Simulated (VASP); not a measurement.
Crystal: Al3Pd.

```
Al Pd
1.0
     3.94691    0.00000    0.00000
     0.00000    3.94691    0.00000
     0.00000    0.00000    3.94691
Al Pd
3 1
Direct
  0.00000 0.50000 0.50000
  0.50000 0.00000 0.50000
  0.50000 0.50000 0.00000
  0.00000 0.00000 0.00000
```

| Quantity | Value |
| --- | --- |
| Program | VASP 6.6.1 |
| Task | relaxation of cell and atoms |
| Functional | RPBE |
| Potentials or basis | VASP PAW PBE potentials, release 64 (Al, Pd) |
| Cutoff | 500 eV |
| k mesh | 4 × 4 × 4 |
| Occupations | gaussian, width 0.3 eV |
| Spin | no spin polarisation |

At the start: pressure 3.6 GPa; volume 15.37 Å³/atom.

How do energy, volume and symmetry change on relaxing?

Over 3 steps the energy falls by 5.3 meV/atom and the volume is 15.86 Å³/atom (+3.2 %); space group Pm-3m (No. 221, to 0.1 Å) before and after.

The path:
| step | energy change (eV) | largest force (eV/Å) | pressure (GPa) | volume (Å³) |
| --- | --- | --- | --- | --- |
| 1 | 0.0000 | 0.0000 | 3.59 | 61.49 |
| 2 | -0.0142 | 0.0000 | -1.87 | 64.60 |
| 3 | -0.0212 | 0.0000 | 0.01 | 63.43 |

Final structure:
```cif
data_structure
_symmetry_space_group_name_H-M 'P 1'
_symmetry_Int_Tables_number 1
_cell_length_a 3.9881
_cell_length_b 3.9881
_cell_length_c 3.9881
_cell_angle_alpha 90.000
_cell_angle_beta 90.000
_cell_angle_gamma 90.000
_cell_volume 63.43
loop_
_atom_site_label
_atom_site_type_symbol
_atom_site_fract_x
_atom_site_fract_y
_atom_site_fract_z
_atom_site_occupancy
Al1 Al 0.00000 0.50000 0.50000 1
Al2 Al 0.50000 0.00000 0.50000 1
Al3 Al 0.50000 0.50000 0.00000 1
Pd1 Pd 0.00000 0.00000 0.00000 1
```

Caveat: the k points lie up to 0.39 Å⁻¹ apart in the final cell; the highest band isn't always empty, so the run may have too few bands; so wide a smearing shifts energies and pressures; the PAW data sets were made with another functional, which shifts forces and pressure a little.

Run time: the RPBE cell relaxation behind this (4 atoms in its input) took 26 s of wall time on one MPI rank of Intel Xeon 8481C. The command was `mpirun -np 1 vasp_std > vasp.out`. The host was shared with other jobs, which can slow a run.

Checking the settings:

There is a warning in the output of the VASP run above:

```
Your highest band is occupied at some k-points! Unless you are
performing a calculation for an insulator or semiconductor, without
unoccupied bands, you have included TOO FEW BANDS!! Please increase
the parameter NBANDS in file INCAR to ensure that the highest band
is unoccupied at all k-points. It is always recommended to include
a few unoccupied bands to accelerate the convergence of
molecular-dynamics runs (even for insulators or semiconductors),
since the presence of unoccupied bands improves wavefunction
prediction and helps to suppress 'band-crossings'.
```

With 13 bands the highest one wasn't always empty. A run without an empty band can't tell whether further states should be occupied, and if they should, its results are off.

The run was repeated with this line in the INCAR, and nothing else changed:

```
NBANDS = 19
```

The warning no longer appears.

|  | first run | second run |
| --- | --- | --- |
| relaxed volume per atom (Å³) | 15.86 | 15.86 |
| relaxed length of the first cell vector (Å) | 3.988 | 3.988 |

Here the values hardly move, which could only be known by checking.

Both runs used VASP 6.6.1, the later one in a build with local bug fixes. The second took 17 s on one core of an Intel Xeon 6975P-C, on a shared host.
